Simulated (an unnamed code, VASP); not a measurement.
# GaCuSe2: VASP beside the unnamed code, part 2 of 2

Aim: how closely do two programs agree when they are given the same cell, functional and k mesh? The cell is taken from a series of runs on this material, whose earlier steps may have relaxed, scaled, displaced or heated it; both programs get it as it stands.

VASP 6.6.1 and the unnamed code.

So far: Set-up; the unnamed code: G0W0 gap, PBE, DFT+U.

In doubt: one-shot GW on d or f shells is unsure (step 2), so the values of those runs are not to be relied on.

## Step 3: VASP: G0W0 gap, PBE, DFT+U

Level of this step: G0W0 on PBE+U, no spin polarisation; plane waves and PAW (Ga_d_GW, Cu_sv_GW, Se_GW) (VASP).

The same cell, functional and mesh now go to VASP, with its own data sets.

Lines of VASP's logs that name or quote its potential files are left out.

The run reads the wave functions of an earlier VASP run, which isn't shown here.

INCAR

```
SYSTEM = GaCuSe2
PREC = Accurate
ENCUT = 500
ISMEAR = 0
SIGMA = 0.01
LREAL = .FALSE.
GGA = PE
NBANDS = 784
LASPH = .TRUE.
LMAXMIX = 4
ALGO = EVGW0
NELMGW = 1
ENCUTGW = 150
NOMEGA = 64
PRECFOCK = Fast
NBANDSGW = 64
LWAVE = .FALSE.
LCHARG = .FALSE.
```

POSCAR

```
GaCuSe2
1.0
   -2.8095500000      2.8095500000      5.5130000000
    2.8095500000     -2.8095500000      5.5130000000
    2.8095500000      2.8095500000     -5.5130000000
Ga Cu Se
2 2 4
Direct
    0.5000000000      0.5000000000      0.0000000000
    0.2500000000      0.7500000000      0.5000000000
    0.0000000000      0.0000000000      0.0000000000
    0.7500000000      0.2500000000      0.5000000000
    0.3750000000      0.3756200000      0.5006200000
    0.6243800000      0.1250000000      0.9993800000
    0.8750000000      0.8743800000      0.4993800000
    0.1256200000      0.6250000000      0.0006200000
```

KPOINTS

```
Automatic mesh
0
Gamma
4 4 4
0 0 0
```

PAW data sets: Ga_d_GW, Cu_sv_GW and Se_GW (PBE family, release 64).

The run is started by

```
> mpirun -np 16 vasp_std
```

Numbers of over 12 decimals in the logs are rounded to 6 here.

The program printed:

```text
[banner, memory and clock lines left out]
running   16 mpi-ranks, on    1 nodes
 distrk:  each k-point on   16 cores,    1 groups
 distr:  one band on    1 cores,   16 groups

 POSCAR found type information on POSCAR GaCuSe
 POSCAR found :  3 types and       8 ions
|                                                                             |
|           W    W    AA    RRRRR   N    N  II  N    N   GGGG   !!!           |
|           W    W   A  A   R    R  NN   N  II  NN   N  G    G  !!!           |
|           W    W  A    A  R    R  N N  N  II  N N  N  G       !!!           |
|           W WW W  AAAAAA  RRRRR   N  N N  II  N  N N  G  GGG   !            |
|           WW  WW  A    A  R   R   N   NN  II  N   NN  G    G                |
|           W    W  A    A  R    R  N    N  II  N    N   GGGG   !!!           |
|                                                                             |
|     For optimal performance we recommend to set                             |
|       NCORE = 2 up to number-of-cores-per-socket                            |
|     NCORE specifies how many cores store one orbital (NPAR=cpu/NCORE).      |
|     This setting can greatly improve the performance of VASP for DFT.       |
|     The default, NCORE=1 might be grossly inefficient on modern             |
|     multi-core architectures or massively parallel machines. Do your [...]  |
|     Unfortunately you need to use the default for GW and RPA                |
|     calculations (for HF NCORE is supported but not extensively tested      |
|     yet).                                                                   |
|                                                                             |

|                                                                             |
|           W    W    AA    RRRRR   N    N  II  N    N   GGGG   !!!           |
|           W    W   A  A   R    R  NN   N  II  NN   N  G    G  !!!           |
|           W    W  A    A  R    R  N N  N  II  N N  N  G       !!!           |
|           W WW W  AAAAAA  RRRRR   N  N N  II  N  N N  G  GGG   !            |
|           WW  WW  A    A  R   R   N   NN  II  N   NN  G    G                |
|           W    W  A    A  R    R  N    N  II  N    N   GGGG   !!!           |
|                                                                             |
|     The default for ENCUTGWSOFT is different in this version of VASP.       |
|     please manually set ENCUTGWSOFT =150 in the INCAR file.                 |
|                                                                             |

 LDA part: xc-table for (Slater+PW92), standard interpolation
 found WAVECAR, reading the header
 POSCAR, INCAR and KPOINTS ok, starting setup
 FFT: planning ... GRIDC
 FFT: planning ... GRID_SOFT
 FFT: planning ... GRID
 reading WAVECAR
 the WAVECAR file was read successfully
 initial charge from wavefunction

 The Fermi energy was updated, please check that it is located mid-gap
 values below the HOMO (VB) or above the LUMO (CB) will cause erroneous energies
 E-fermi :   4.0630

 calculate exact exchange contribution
 the WAVEDER file was read successfully
|                                                                             |
|           W    W    AA    RRRRR   N    N  II  N    N   GGGG   !!!           |
|           W    W   A  A   R    R  NN   N  II  NN   N  G    G  !!!           |
|           W    W  A    A  R    R  N N  N  II  N N  N  G       !!!           |
|           W WW W  AAAAAA  RRRRR   N  N N  II  N  N N  G  GGG   !            |
|           WW  WW  A    A  R   R   N   NN  II  N   NN  G    G                |
|           W    W  A    A  R    R  N    N  II  N    N   GGGG   !!!           |
|                                                                             |
|     Automatic setting of frequency mesh for GW failed. Frequency mesh       |
|     properly not suitable for determining QP energies. Consider             |
|     increasing number of kpoints.                                           |
|                                                                             |

energies w=
    0.000    0.000    1.208    0.000    2.413    0.000    3.613    0.000
    4.806    0.000    5.988    0.000    7.160    0.000    8.318    0.000
    9.462    0.000   10.592    0.000   11.706    0.000   12.806    0.000
   13.890    0.000   14.960    0.000   16.017    0.000   17.061    0.000
   18.094    0.000   19.118    0.000   20.133    0.000   21.142    0.000
   22.147    0.000   23.149    0.000   24.150    0.000   25.152    0.000
   26.159    0.000   27.172    0.000   28.194    0.000   29.227    0.000
   30.275    0.000   31.340    0.000   32.426    0.000   33.537    0.000
   34.677    0.000   35.849    0.000   37.059    0.000   38.312    0.000
   39.614    0.000   40.972    0.000   42.393    0.000   43.887    0.000
   45.462    0.000   47.131    0.000   48.907    0.000   50.805    0.000
   52.843    0.000   55.043    0.000   57.431    0.000   60.038    0.000
   62.900    0.000   66.065    0.000   69.589    0.000   73.543    0.000
   78.019    0.000   83.134    0.000   89.041    0.000   95.945    0.000
  104.127    0.000  113.980    0.000  126.074    0.000  141.267    0.000
  160.911    0.000  187.270    0.000  224.445    0.000  280.708    0.000
 responsefunction array rank=     736
 LDA part: xc-table for (Slater+PW92), standard interpolation

 allocating   4 responsefunctions rank=   736
 shmem allocating  64 responsefunctions rank=   736
 response function shared by NCSHMEM nodes    1
 Doing            4  frequencies on each core in blocks of           64
NQ=   1    0.0000    0.0000    0.0000,
|.........|.........|.........|.........|.........|.........|.........|.........
 performed       5472000 updates of chi_q(r,r)
[... 4 lines left out ...]
 total number of BLAS operations      64749.34 Gflops
NQ=   3    0.5000    0.0000    0.0000,
|.........|.........|.........|.........|.........|.........|.........|.........
 performed      23340000 updates of chi_q(r,r)
 total number of BLAS operations      99391.04 Gflops
NQ=   4    0.2500    0.2500    0.0000,
|.........|.........|.........|.........|.........|.........|.........|.........
 performed      32324000 updates of chi_q(r,r)
 total number of BLAS operations     137379.91 Gflops
NQ=   5    0.5000    0.2500    0.0000,
|.........|.........|.........|.........|.........|.........|.........|.........
 performed      42914000 updates of chi_q(r,r)
 total number of BLAS operations     181788.97 Gflops
NQ=   6   -0.2500    0.2500    0.0000,
|.........|.........|.........|.........|.........|.........|.........|.........
 performed      51095000 updates of chi_q(r,r)
 total number of BLAS operations     215720.37 Gflops
NQ=   7    0.5000    0.5000    0.0000,
|.........|.........|.........|.........|.........|.........|.........|.........
 performed      57570000 updates of chi_q(r,r)
 total number of BLAS operations     242279.13 Gflops
NQ=   8    0.2500    0.2500    0.2500,
|.........|.........|.........|.........|.........|.........|.........|.........
 performed      63343000 updates of chi_q(r,r)
 total number of BLAS operations     266488.98 Gflops
NQ=   9   -0.2500    0.2500    0.2500,
|.........|.........|.........|.........|.........|.........|.........|.........
 performed      71524000 updates of chi_q(r,r)
 total number of BLAS operations     300609.15 Gflops
NQ=  10    0.5000    0.5000    0.2500,
|.........|.........|.........|.........|.........|.........|.........|.........
 performed      79705000 updates of chi_q(r,r)
 total number of BLAS operations     335108.42 Gflops
NQ=  11   -0.2500    0.5000    0.2500,
|.........|.........|.........|.........|.........|.........|.........|.........
 performed      89492000 updates of chi_q(r,r)
 total number of BLAS operations     376605.71 Gflops
NQ=  12   -0.2500   -0.2500    0.2500,
|.........|.........|.........|.........|.........|.........|.........|.........
 performed      96068000 updates of chi_q(r,r)
 total number of BLAS operations     404411.11 Gflops
NQ=  13    0.5000    0.5000    0.5000,
|.........|.........|.........|.........|.........|.........|.........|.........
 performed     101540000 updates of chi_q(r,r)
 total number of BLAS operations     428125.50 Gflops
 resolving degeneracies of screened two electron integrals

 calculate QP shifts <psi_nk| G(iteration)W_0 |psi_nk>: iteration 1
 entering main loop
```

Parts of OUTCAR (step 3):

```text
ion  position               nearest neighbor table
   1  0.500  0.500  0.000-   7 2.42   8 2.42   5 2.42   6 2.42
   2  0.250  0.750  0.500-   5 2.42   6 2.42   8 2.42   7 2.42
   3  0.000  0.000  0.000-   6 2.42   8 2.42   7 2.42   5 2.42
   4  0.750  0.250  0.500-   5 2.42   7 2.42   6 2.42   8 2.42
   5  0.375  0.376  0.501-   2 2.42   1 2.42   4 2.42   3 2.42
   6  0.624  0.125  0.999-   2 2.42   1 2.42   4 2.42   3 2.42
   7  0.875  0.874  0.499-   1 2.42   2 2.42   3 2.42   4 2.42
   8  0.126  0.625  0.001-   1 2.42   2 2.42   3 2.42   4 2.42

  LATTYP: Found a body centered tetragonal cell.
 ALAT       =     5.6191000000
 C/A-ratio  =     1.9622359453

 Subroutine GETGRP returns: Found  8 space group operations
 (whereof  4 operations were pure point group operations)

The static configuration has the point symmetry S_4 .
 The point group associated with its full space group is D_2d.

 Found     13 irreducible k-points:

   k-points           NKPTS =     13   k-points in BZ     NKDIM =     64   number of bands    NBANDS=    784

   dimension x,y,z NGX =    50 NGY =   50 NGZ =   50
   dimension x,y,z NGXF=   100 NGYF=  100 NGZF=  100

   ENCUT  =  500.0 eV  36.75 Ry    6.06 a.u.  12.39 12.39 12.39*2*pi/ulx,y,z

   NELECT =      88.0000    total number of electrons

  energy-cutoff  :      500.00
  volume of cell :      174.07
      direct lattice vectors                 reciprocal lattice vectors
    -2.809550000  2.809550000  5.513000000     0.000000000  0.177964443  0.090694722
     2.809550000 -2.809550000  5.513000000     0.177964443  0.000000000  0.090694722
     2.809550000  2.809550000 -5.513000000     0.177964443  0.177964443  0.000000000

 k-points in reciprocal lattice and weights: Automatic mesh
   0.00000000  0.00000000  0.00000000       0.016
   0.25000000  0.00000000  0.00000000       0.125
   0.50000000  0.00000000  0.00000000       0.062
   0.25000000  0.25000000  0.00000000       0.125
   0.50000000  0.25000000  0.00000000       0.250
  -0.25000000  0.25000000  0.00000000       0.062
   0.50000000  0.50000000  0.00000000       0.031
   0.25000000  0.25000000  0.25000000       0.031
  -0.25000000  0.25000000  0.25000000       0.062
   0.50000000  0.50000000  0.25000000       0.062
  -0.25000000  0.50000000  0.25000000       0.125
  -0.25000000 -0.25000000  0.25000000       0.031
   0.50000000  0.50000000  0.50000000       0.016

 E-fermi :   4.0630

 QP shifts <psi_nk| G(iteration)W_0 |psi_nk>: iteration 1
 for sc-GW calculations column KS-energies equals QP-energies in previous step
 and V_xc(KS)=  KS-energies - (<T + V_ion + V_H > + <T+V_H+V_ion>^1  + <V_x>^1)
 k-point   1 :       0.0000    0.0000    0.0000
  band No.  KS-energies  QP-energies   sigma(KS)   V_xc(KS)     V^pw_x(r,r')   Z            occupation Imag(sigma)
    ...
     41       2.4136       1.7001     -28.3387     -27.3049     -35.6287       0.6901       2.0000       0.9009
     42       3.7370       3.1943     -22.1072     -21.3721     -26.1230       0.7382       2.0000       0.5064
     43       3.7370       3.1943     -22.1072     -21.3721     -26.1230       0.7382       2.0000       0.5064
     44       3.8766       3.3061     -22.4390     -21.6654     -26.5574       0.7374       2.0000       0.5123
     45       4.2495       4.6588     -10.8741     -11.3853      -7.6259       0.8006       0.0000      -0.2676
     46       5.7693       6.0803     -10.5271     -10.9160      -7.4110       0.7997       0.0000      -0.3283
     47       6.2138       6.6760     -12.4295     -13.0146      -9.3103       0.7900       0.0000      -0.3371
     48       7.9607       8.3883     -10.2912     -10.8293      -6.1895       0.7945       0.0000      -0.4650
    ...

 k-point   2 :       0.2500    0.0000    0.0000
  band No.  KS-energies  QP-energies   sigma(KS)   V_xc(KS)     V^pw_x(r,r')   Z            occupation Imag(sigma)
    ...
     41       2.5122       1.8119     -26.6633     -25.6639     -33.2260       0.7008       2.0000       0.8283
     42       2.8907       2.2717     -25.3254     -24.4552     -31.0573       0.7112       2.0000       0.7224
     43       3.3002       2.6802     -22.7490     -21.8995     -27.3297       0.7299       2.0000       0.5864
     44       3.6653       3.0480     -22.5718     -21.7311     -26.9182       0.7343       2.0000       0.5457
     45       5.5954       6.0190     -12.1903     -12.7262      -9.1096       0.7904       0.0000      -0.2951
     46       6.5221       7.0053     -11.8343     -12.4455      -8.4585       0.7907       0.0000      -0.3689
     47       6.7117       7.0794     -10.5056     -10.9662      -7.0636       0.7985       0.0000      -0.3763
     48       7.2635       7.7067     -10.6781     -11.2340      -6.9070       0.7972       0.0000      -0.4064
    ...

 k-point   3 :       0.5000    0.0000    0.0000
  band No.  KS-energies  QP-energies   sigma(KS)   V_xc(KS)     V^pw_x(r,r')   Z            occupation Imag(sigma)
    ...
     41       2.5929       1.9250     -27.4886     -26.5304     -34.2877       0.6971       2.0000       0.8468
     42       2.7394       2.0361     -25.7029     -24.7074     -31.8881       0.7065       2.0000       0.7824
     43       2.8513       2.1472     -25.1752     -24.1847     -31.0314       0.7108       2.0000       0.7421
     44       3.3921       2.7036     -23.0862     -22.1407     -27.8881       0.7281       2.0000       0.6082
     45       6.1847       6.7418     -11.8392     -12.5451      -8.3194       0.7893       0.0000      -0.3630
     46       6.5335       7.1090     -11.2373     -11.9642      -7.5456       0.7918       0.0000      -0.3925
     47       7.1761       7.5511      -9.7701     -10.2394      -5.8450       0.7991       0.0000      -0.4217
     48       8.0396       8.5947     -10.6594     -11.3587      -6.4347       0.7939       0.0000      -0.4724
    ...

 k-point   4 :       0.2500    0.2500    0.0000
  band No.  KS-energies  QP-energies   sigma(KS)   V_xc(KS)     V^pw_x(r,r')   Z            occupation Imag(sigma)
    ...
     41       2.6174       1.8979     -25.5773     -24.5600     -31.7778       0.7073       2.0000       0.7998
     42       2.8504       2.1370     -25.2699     -24.2649     -31.1938       0.7099       2.0000       0.7467
     43       3.4586       2.8192     -22.9431     -22.0672     -27.5265       0.7300       2.0000       0.5764
     44       3.5048       2.8566     -22.8636     -21.9768     -27.4349       0.7309       2.0000       0.5767
     45       5.3619       5.7945     -11.2088     -11.7531      -7.8639       0.7947       0.0000      -0.3142
     46       6.0849       6.5460     -11.8862     -12.4691      -8.6663       0.7910       0.0000      -0.3419
     47       6.7455       7.1530     -10.2113     -10.7207      -6.5066       0.8001       0.0000      -0.3844
     48       6.9134       7.3098     -10.0577     -10.5528      -6.3396       0.8006       0.0000      -0.3895
    ...

[... 4 further parts left out ...]
```

This run has no spin polarisation, so a moment on Cu, if there is one, isn't seen.

## Step 4: Differences

Known differences besides the potentials themselves: U acts on the PAW sphere in VASP and on atomic orbitals in the unnamed code, so only states and trends compare; fixed occupations in the unnamed code, narrow Gaussian smearing in VASP; the data sets hold 128 valence electrons in the unnamed code (on its PAW soft_1 files) and 88 in VASP; the cutoff is 420 eV in the unnamed code and 500 eV in VASP; the unnamed code integrates over frequency by contour deformation, VASP on a grid of NOMEGA points; the unnamed code's G0W0 levels solve the quasiparticle equation, VASP's are linearised. Total energies have different zeros and are not compared.

The two programs side by side:

```csv
quantity,unnamed code,VASP,difference
G0W0 gap on the mesh (eV),0.70,1.35,-0.65
Kohn-Sham gap under it (eV),0.24,0.37,-0.13
```

VASP's log warns that its frequency grid doesn't suit quasiparticle energies on this mesh.

## Step 5: Summary of results

```json
{
  "difference in G0W0 gap on the mesh (G0W0 gap, PBE, DFT+U)": "-0.65 eV"
}
```

In words: The difference in G0W0 gap on the mesh is -0.65 eV (G0W0 gap, PBE, DFT+U). The data sets hold unlike numbers of valence electrons (128 in the unnamed code and 88 in VASP), so part of the differences may come from the potentials. What causes the difference of the G0W0 gap, PBE, DFT+U pair stays open here. How closely two codes agree says nothing of how well the functional describes the real material.

## Rerun on a finer frequency grid

The log of VASP's run of step 3 holds a warning that should have been acted on:

```text
 -----------------------------------------------------------------------------
|                                                                             |
|           W    W    AA    RRRRR   N    N  II  N    N   GGGG   !!!           |
|           W    W   A  A   R    R  NN   N  II  NN   N  G    G  !!!           |
|           W    W  A    A  R    R  N N  N  II  N N  N  G       !!!           |
|           W WW W  AAAAAA  RRRRR   N  N N  II  N  N N  G  GGG   !            |
|           WW  WW  A    A  R   R   N   NN  II  N   NN  G    G                |
|           W    W  A    A  R    R  N    N  II  N    N   GGGG   !!!           |
|                                                                             |
|     Automatic setting of frequency mesh for GW failed. Frequency mesh       |
|     properly not suitable for determining QP energies. Consider             |
|     increasing number of kpoints.                                           |
|                                                                             |
 -----------------------------------------------------------------------------
```

The input set NOMEGA = 64 and nothing else about the grid, which reaches 281 eV with a spacing of 1.13 eV near 10 eV. Its first step, 1.21 eV, is too large beside a starting gap of 0.37 eV. The warning suggests more k points, but the grid itself can be refined on the same mesh. A coarse grid also brings a wide broadening, because the default CSHIFT goes as OMEGAMAX/NOMEGA, and that shifts the quasiparticle levels.

The cure is more frequencies, with the end of the grid's dense part (OMEGAMAX) set by hand. CSHIFT is fixed as well, or the broadening would change with every grid. After a fresh ground state and empty bands, the GW step runs with these changes:

```diff
-NOMEGA = 64
+NOMEGA = 384
+MAXMEM = 1400
+OMEGAMAX = 30
+CSHIFT = 0.2
```

MAXMEM only caps each rank's memory. Started by `mpirun -np 28 vasp_std`, it gives these band edges in OUTCAR:

```text
 k-point   1 :       0.0000    0.0000    0.0000
  band No.  KS-energies  QP-energies   sigma(KS)   V_xc(KS)     V^pw_x(r,r')   Z            occupation Imag(sigma)
    ...
     44       3.8765       3.5566     -22.1329     -21.6653     -26.5570       0.6841       2.0000       0.0669
     45       4.2496       4.4697     -11.0928     -11.3853      -7.6259       0.7526       0.0000      -0.0516
```

All runs of the test:

| run | NOMEGA | OMEGAMAX (eV) | CSHIFT (eV) | spacing near 10 eV (eV) | grid warning | gap (eV) |
| --- | --- | --- | --- | --- | --- | --- |
| first run | 64 | default | default | 1.13 | yes | 1.353 |
| the same again | 64 | default | default | 1.13 | yes | 1.353 |
| test | 192 | 30 | 0.4 | 0.13 | no | 0.980 |
| test | 192 | 30 | 0.2 | 0.13 | no | 0.917 |
| rerun | 384 | 30 | 0.2 | 0.15 | no | 0.913 |
| test | 384 | 30 | 0.1 | 0.15 | no | 0.881 |

Doubling the grid from 192 to 384 points moves the gap by 4 meV, and the warning is gone. By the logs the larger grid is no finer near 10 eV, so it doesn't test the spacing there. Halving the broadening from 0.4 to 0.2 eV moves it by 63 meV, and halving it again by 32 meV. So the frequency integration is still uncertain by about 0.07 eV. The first run was on 16 MPI ranks of Intel Xeon 6975P-C (Granite Rapids), shared host. The new runs used another build of VASP 6.6.1, on 28 MPI ranks of AMD EPYC (Zen 4) in a virtual machine, shared host.

The quasiparticle gap on this mesh is 0.91 eV, not 1.35 eV: the first grid put it 0.44 eV (48 %) too high. The GW correction to the starting gap is +0.54 eV in place of +0.98 eV. Any other number that rests on VASP's first quasiparticle levels is still that of the coarse grid. The reruns keep the bands, response cutoff and k mesh of the first, so they say nothing about convergence in those.

Beside the unnamed code, whose run is unchanged:

| quantity (eV) | unnamed code | VASP, first | VASP, rerun | difference, first | difference, rerun |
| --- | --- | --- | --- | --- | --- |
| G0W0 gap | 0.70 | 1.35 | 0.91 | -0.65 | -0.21 |

The two programs' G0W0 gaps were 0.65 eV apart, and now are 0.21 eV apart. Most of the first difference came from VASP's frequency grid.

[Lines on the potential files, build, host, timing and source positions are cut from VASP's logs without a mark.]

[Logs are printed without paths, hosts, clocks, repeated set-up lines and the standing remarks that a program may print on its own settings, such as how far it seeks lower states.]

[Hosts, paths, dates, database ids (printed as entryN), source tags and the programs' standing remarks are cut or masked in the printed files.]
